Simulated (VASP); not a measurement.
# ZnCd3Se3S (P1) in VASP: relaxation of cell and atoms with PBE

Aim: the relaxation of cell and atoms of ZnCd3Se3S with PBE.

Everything below comes from runs of VASP 6.6.1. Logs are shortened: lines on timing, memory, paths and dates and some standing lists are left out, and cuts for length are marked.

## Step 1: Starting point

The typed cell holds 8 atoms: a = 4.231 Å, b = 4.231 Å, c = 12.097 Å, α = 90.84°, β = 90.05°, γ = 89.89°.

The cell was built by a generator and needn't be a form met in nature.

## Step 2: Relaxation of cell and atoms, PBE

Input file INCAR:

```
PREC = Normal
ENCUT = 520
EDIFF = 1E-5
ISMEAR = 0
SIGMA = 0.05
LREAL = Auto
LASPH = T
NELM = 80
ALGO = Fast
ISIF = 3
LWAVE = F
LCHARG = F
GGA = PE
IBRION = 2
NSW = 110
EDIFFG = -0.03
ISYM = 0
```

Input file KPOINTS:

```
Automatic mesh
0
Gamma
  4 4 2
```

Input file POSCAR:

```
ZnCd3Se3S
1.0
    4.2308572200      0.0039496300     -0.0019129900
    0.0039728900      4.2305209500     -0.0308771400
   -0.0054900800     -0.0880954600     12.0964592200
Zn Cd Se S
1 3 3 1
Direct
    0.9834510800      0.0040729800      0.0035532100
    0.0099654200      0.0053158400      0.4950906500
    0.5387238700      0.4906045900      0.2331893000
    0.4602538900      0.4957123000      0.7870339200
    0.0155467500      0.5124907100      0.6260663000
    0.4973263400      0.0115445600      0.3864000200
    0.9917741700      0.4831648800      0.0988705800
    0.4587174900      0.0090781300      0.8995208300
```

Potentials or basis: VASP PAW PBE potentials, release 64 (Zn, Cd, Se, S).

Command:

```bash
> cat potpaw_PBE.64/Zn/POTCAR potpaw_PBE.64/Cd/POTCAR potpaw_PBE.64/Se/POTCAR potpaw_PBE.64/S/POTCAR > POTCAR
> mpirun -np 1 vasp_std > vasp.out
```

OUTCAR:

```text
PREC = Normal
   ENCUT = 520
   EDIFF = 1E-5
   ISMEAR = 0
   LREAL = Auto
   LASPH = T
   NELM = 80
   ISIF = 3
   GGA = PE
   IBRION = 2
   NSW = 110
   EDIFFG = -0.03
   ISYM = 0

 ion  position               nearest neighbor table
   1  0.983  0.004  0.004-   7 2.32   8 2.37   7 2.50   8 2.55
   2  0.010  0.005  0.495-   6 2.45   6 2.54   5 2.64   5 2.65
   3  0.539  0.491  0.233-   7 2.51   6 2.77   7 2.83   6 2.86
   4  0.460  0.496  0.787-   8 2.48   8 2.55   5 2.71   5 3.05
   5  0.016  0.512  0.626-   2 2.64   2 2.65   4 2.71   4 3.05
   6  0.497  0.012  0.386-   2 2.45   2 2.54   3 2.77   3 2.86
   7  0.992  0.483  0.099-   1 2.32   1 2.50   3 2.51   3 2.83
   8  0.459  0.009  0.900-   1 2.37   4 2.48   4 2.55   1 2.55

IMPORTANT INFORMATION: All symmetrisations will be switched off!
NOSYMM: (Re-)initialisation of all symmetry stuff for point group C_1.

----------------------------------------------------------------------------------------

                                     Primitive cell

  volume of cell :     216.4995

  direct lattice vectors                    reciprocal lattice vectors
     4.230857220  0.003949630 -0.001912990     0.236358975 -0.000221194  0.000105663
     0.003972890  4.230520950 -0.030877140    -0.000219899  0.236390279  0.001721471
    -0.005490080 -0.088095460 12.096459220     0.000036818  0.000603369  0.082673230

  length of vectors
     4.230859496  4.230635495 12.096781250     0.236359102  0.236396649  0.082675440

  position of ions in fractional coordinates (direct lattice)
     0.983451080  0.004072980  0.003553210
     0.009965420  0.005315840  0.495090650
     0.538723870  0.490604590  0.233189300
     0.460253890  0.495712300  0.787033920
     0.015546750  0.512490710  0.626066300
     0.497326340  0.011544560  0.386400020
     0.991774170  0.483164880  0.098870580
     0.458717490  0.009078130  0.899520830

  ion indices of the primitive-cell ions
   primitive index   ion index
                 1           1
                 2           2
                 3           3
                 4           4
                 5           5
                 6           6
                 7           7
                 8           8

----------------------------------------------------------------------------------------

 KPOINTS: Automatic mesh

Automatic generation of k-mesh.
 Grid dimensions read from file:
 generate k-points for:    4    4    2

 Generating k-lattice:

  Cartesian coordinates                     Fractional coordinates (reciprocal lattice)
     0.059089744 -0.000055298  0.000026416     0.250000000  0.000000000 -0.000000000
    -0.000054975  0.059097570  0.000430368    -0.000000000  0.250000000  0.000000000
     0.000018409  0.000301685  0.041336615     0.000000000 -0.000000000  0.500000000

  Length of vectors
     0.059089776  0.059099162  0.041337720

  Shift w.r.t. Gamma in fractional coordinates (k-lattice)
     0.000000000  0.000000000  0.000000000

 Subroutine IBZKPT returns following result:
 ===========================================

 Found     20 irreducible k-points:

 Following reciprocal coordinates:
            Coordinates               Weight
  0.000000  0.000000  0.000000      1.000000
  0.250000  0.000000 -0.000000      2.000000
  0.500000  0.000000 -0.000000      1.000000
  0.000000  0.250000  0.000000      2.000000
  0.250000  0.250000  0.000000      2.000000
  0.500000  0.250000  0.000000      2.000000
[... 12 lines left out ...]
  0.250000  0.500000  0.500000      2.000000
  0.500000  0.500000  0.500000      1.000000
   k-points           NKPTS =     20   k-points in BZ     NKDIM =     20   number of bands    NBANDS=     43
   number of dos      NEDOS =    301   number of ions     NIONS =      8
   total plane-waves  NPLWV =  40320
   dimension x,y,z NGX =    24 NGY =   24 NGZ =   70
   dimension x,y,z NGXF=    48 NGYF=   48 NGZF=  140
   ions per type =               1   3   3   1
   NGX,Y,Z   is equivalent  to a cutoff of   9.43,  9.43,  9.62 a.u.
   NGXF,Y,Z  is equivalent  to a cutoff of  18.86, 18.86, 19.24 a.u.
 SYSTEM =  unknown system
   PREC   = normal    normal or accurate (medium, high low for compatibility)
   ISTART =      0    job   : 0-new  1-cont  2-samecut
   ICHARG =      2    charge: 1-file 2-atom 10-const
   ISPIN  =      1    spin polarized calculation?
   LNONCOLLINEAR =      F non collinear calculations
   LSORBIT =      F    spin-orbit coupling
   LASPH  =      T    aspherical Exc in radial PAW
   ENCUT  =  520.0 eV  38.22 Ry    6.18 a.u.   7.87  7.87 22.49*2*pi/ulx,y,z
   NELM   =     80;   NELMIN=  2; NELMDL= -5     # of ELM steps
   EDIFF  = 0.1E-04   stopping-criterion for ELM
   LREAL  =      T    real-space projection
   EDIFFG = -.3E-01   stopping-criterion for IOM
   NSW    =    110    number of steps for IOM
   IBRION =      2    ionic relax: 0-MD 1-quasi-New 2-CG
   NFREE  =      1    steps in history (QN), initial steepest desc. (CG)
   ISIF   =      3    stress and relaxation
   ISYM   =      0    0-nonsym 1-usesym 2-fastsym
   POTIM  = 0.5000    time-step for ionic-motion
   TEBEG  =    0.0;   TEEND  =   0.0 temperature during run
   PSTRESS=    0.0 pullay stress
   NELECT =      72.0000    total number of electrons
   NUPDOWN=      -1.0000    fix difference up-down
   EMIN   =  10.00;   EMAX   =-10.00  energy-range for DOS
   EFERMI =   0.00;   METHOD = LEGACY
   ISMEAR =     0;   SIGMA  =   0.05  broadening in eV -4-tet -1-fermi 0-gaus
   EFERMI_NEDOS =   21; number of points for ismear=-14 and -15
   IALGO  =     68    algorithm
   IMIX   =      4    mixing-type and parameters
     AMIX     =   0.40;   BMIX     =  1.00
     AMIX_MAG =   1.60;   BMIX_MAG =  1.00
  volume/ion in A,a.u.               =      27.06       182.63
  Fermi-wavevector in a.u.,A,eV,Ry     =   1.134227  2.143378 17.503502  1.286471
  Thomas-Fermi vector in A             =   2.270931
   LORBIT       =      0    0 simple, 1 ext, 2 COOP (PROOUT), +10 PAW based schemes
   GGA     = PE    functional components
   LHFCALC =     F    Hartree Fock is set to
   AEXX    =    0.0000 exact exchange contribution
   IVDW    =     0    specifies the selected vdW correction
   LEPSILON=     F    determine dielectric tensor
   LRPA    =     F    only Hartree local field effects (RPA)
 conjugate gradient relaxation of ions
 non-spin polarized calculation
 RMM-DIIS sequential band-by-band and
 Gauss-broadening in eV      SIGMA  =   0.05
  energy-cutoff  :      520.00
  volume of cell :      216.50
 maximum number of plane-waves:      5864
   NGX = 15   NGY = 15   NGZ = 45

--------------------------------------- Ionic step        1  -------------------------------------------

 number of electron      71.9999973 magnetization

 Free energy of the ion-electron system (eV)
  ---------------------------------------------------
  ext. energy  EPLUGINS =         0.00000000
  ---------------------------------------------------
  free energy    TOTEN  =       -22.20161053 eV

  energy without entropy =      -22.20160187  energy(sigma->0) =      -22.20160620

------------------------ aborting loop because EDIFF is reached ----------------------------------------

  FORCE on cell =-STRESS in cart. coord.  units (eV):
  Direction    XX          YY          ZZ          XY          YZ          ZX
  --------------------------------------------------------------------------------------
  -------------------------------------------------------------------------------------
  Total        3.6330028      2.4851314      1.3409188      0.0072457      0.8780174     -1.9371227
  in kB       26.8855784     18.3909007      9.9233003      0.0536209      6.4976569    -14.3354318
  external PRESSURE =      18.3999265 kB  Pullay stress =       0.0000000 kB
[... 107 lines left out ...]
  FREE ENERGIE OF THE ION-ELECTRON SYSTEM (eV)
  ---------------------------------------------------
  free  energy   TOTEN  =       -22.7644991099 eV

  energy  without entropy=      -22.7644991099  energy(sigma->0) =      -22.76449911

[... ionic steps 4 to 28 ...]

--------------------------------------- Ionic step       29  -------------------------------------------

 number of electron      71.9999983 magnetization

------------------------ aborting loop because EDIFF is reached ----------------------------------------

  FORCE on cell =-STRESS in cart. coord.  units (eV):
  Direction    XX          YY          ZZ          XY          YZ          ZX
  --------------------------------------------------------------------------------------
  -------------------------------------------------------------------------------------
  Total       -0.1139495     -0.0459916     -0.0649071     -0.0027143      0.0127268     -0.0202592
  in kB       -0.8357523     -0.3373212     -0.4760553     -0.0199079      0.0933438     -0.1485892
  external PRESSURE =      -0.5497096 kB  Pullay stress =       0.0000000 kB
[... 69 lines left out ...]
  energy  without entropy=      -23.0293881849  energy(sigma->0) =      -23.02938818

--------------------------------------- Ionic step       31  -------------------------------------------

 number of electron      71.9999982 magnetization

 Free energy of the ion-electron system (eV)
  ---------------------------------------------------
  ext. energy  EPLUGINS =         0.00000000
  ---------------------------------------------------
  free energy    TOTEN  =       -23.02940410 eV

  energy without entropy =      -23.02940410  energy(sigma->0) =      -23.02940410

 E-fermi :   1.1068     XC(G=0):  -8.8320

 val. band max:        0.8848770705   @ k =   0.0000   0.0000   0.0000
 cond. band min:       1.5194056002   @ k =   0.0000   0.0000   0.0000
 fundamental gap:      0.6345285297
 Fermi energy:         1.1068050150

 k-point     1 :       0.0000    0.0000    0.0000
  band No.  band energies     occupation
      1     -11.6618      2.00000
      2     -11.3494      2.00000
      3     -11.2498      2.00000
      4     -10.9936      2.00000
      5      -6.9116      2.00000
      6      -6.9071      2.00000
[... 944 lines left out ...]
  FREE ENERGIE OF THE ION-ELECTRON SYSTEM (eV)
  ---------------------------------------------------
  free  energy   TOTEN  =       -23.0294040956 eV

  energy  without entropy=      -23.0294040956  energy(sigma->0) =      -23.02940410

 reached required accuracy - stopping structural energy minimisation
```

Run time: 16 min. Hardware: 1 thread of Intel Xeon Platinum 8488C (Sapphire Rapids), shared host; peak memory 0.28 GiB.

What came out:

- Free energy: -23.0294 eV
- Relaxed volume: 27.23 Å³/atom
- Relaxed cell: a = 4.238 Å, b = 4.265 Å, c = 12.053 Å, α = 90.05°, β = 90.02°, γ = 90.00°
- Space group after relaxing (to 0.05 Å): Pm (No. 6)
- Energy gained by relaxing: 103.5 meV/atom
- Ionic steps: 31
- Pressure after relaxing: 0.1 GPa
- Largest force after relaxing: 0.018 eV/Å
- Band gap on the k mesh: 0.63 eV, direct

Forces in eV/Å, atoms in the order of the input:
```
Zn  -0.002  0.004 -0.001
Cd  -0.008  0.000  0.000
Cd   0.003  0.014 -0.011
Cd   0.010  0.009  0.009
Se   0.002 -0.012 -0.010
Se  -0.014 -0.005 -0.006
Se   0.001 -0.001  0.006
S    0.008 -0.009  0.012
```

Step by step:
```
step  energy change (eV)  largest force (eV/Å)  pressure (GPa)  volume (Å³)
   1              0.0000                2.4482            1.84       216.50
   2             -0.5434                0.8289           -1.22       226.34
   3             -0.5629                0.6473           -1.68       228.70
   4             -0.7146                0.6280           -0.31       220.53
   5             -0.7385                0.5935            0.73       215.58
   6             -0.7902                0.2991            0.37       216.64
   7             -0.7919                0.3023            0.34       216.84
   8             -0.8097                0.1759           -0.26       219.16
   9             -0.8104                0.1437           -0.34       219.61
  10             -0.8159                0.1178            0.00       217.89
  11             -0.8160                0.1345            0.22       217.26
  12             -0.8161                0.1319            0.14       217.53
  13             -0.8191                0.1057            0.08       217.77
  14             -0.8211                0.0938            0.00       218.14
  15             -0.8233                0.0587           -0.04       218.35
  16             -0.8235                0.0551           -0.04       218.41
  17             -0.8233                0.0727           -0.06       218.53
  18             -0.8235                0.0597           -0.07       218.43
  19             -0.8247                0.0581            0.11       217.80
  20             -0.8248                0.0614            0.15       217.70
  21             -0.8258                0.0529            0.01       218.14
  22             -0.8260                0.0641           -0.06       218.44
  23             -0.8269                0.0451           -0.05       218.44
  24             -0.8272                0.0470           -0.07       218.45
  25             -0.8274                0.0599           -0.04       218.45
  26             -0.8274                0.0557           -0.07       218.45
  27             -0.8274                0.0586           -0.05       218.45
  28             -0.8274                0.0565           -0.06       218.45
  29             -0.8274                0.0568           -0.05       218.45
  30             -0.8278                0.0324            0.03       218.02
  31             -0.8278                0.0182            0.10       217.87
```

Final structure:
```cif
data_structure
_symmetry_space_group_name_H-M 'P 1'
_symmetry_Int_Tables_number 1
_cell_length_a 4.2381
_cell_length_b 4.2651
_cell_length_c 12.0529
_cell_angle_alpha 90.049
_cell_angle_beta 90.018
_cell_angle_gamma 90.005
_cell_volume 217.87
loop_
_atom_site_label
_atom_site_type_symbol
_atom_site_fract_x
_atom_site_fract_y
_atom_site_fract_z
_atom_site_occupancy
Zn1 Zn 0.99247 0.00026 0.99456 1
Cd1 Cd 0.99917 0.00379 0.50743 1
Cd2 Cd 0.49733 0.50083 0.23976 1
Cd3 Cd 0.48879 0.49990 0.77450 1
Se1 Se 0.99039 0.50365 0.64047 1
Se2 Se 0.49843 0.00201 0.37284 1
Se3 Se 0.99674 0.50070 0.10470 1
S1 S 0.49243 0.00085 0.89547 1
```

Follow-up:

The output of the VASP run above holds a warning:

```
You have a (more or less) 'small supercell' and for smaller cells
it is recommended to use the reciprocal-space projection scheme!
The real-space optimization is not efficient for small cells and it
is also less accurate ...
Therefore, set LREAL=.FALSE. in the INCAR file.
```

LREAL = Auto evaluates the projectors on a real-space grid. That approximation is meant to save time in large cells, and LREAL = .FALSE. avoids its error.

The run was repeated with this line in the INCAR, all else as before:

```
LREAL = .FALSE.
```

The warning no longer appears.

|  | first run | second run |
| --- | --- | --- |
| energy per atom, σ → 0 (eV) | -2.8787 | -2.8787 |
| relaxed volume per atom (Å³) | 27.23 | 27.28 |
| relaxed length of the first cell vector (Å) | 4.238 | 4.240 |
| relaxed length of the second cell vector (Å) | 4.265 | 4.272 |
| relaxed length of the third cell vector (Å) | 12.053 | 12.046 |
| gap on the k mesh (eV) | 0.63 | 0.63 |

Here the values hardly move, which could only be known by checking.

Both runs used VASP 6.6.1, the later one in a build with local bug fixes. The second took 20 min on one core of an Intel Xeon Platinum 8375C, on a shared host.
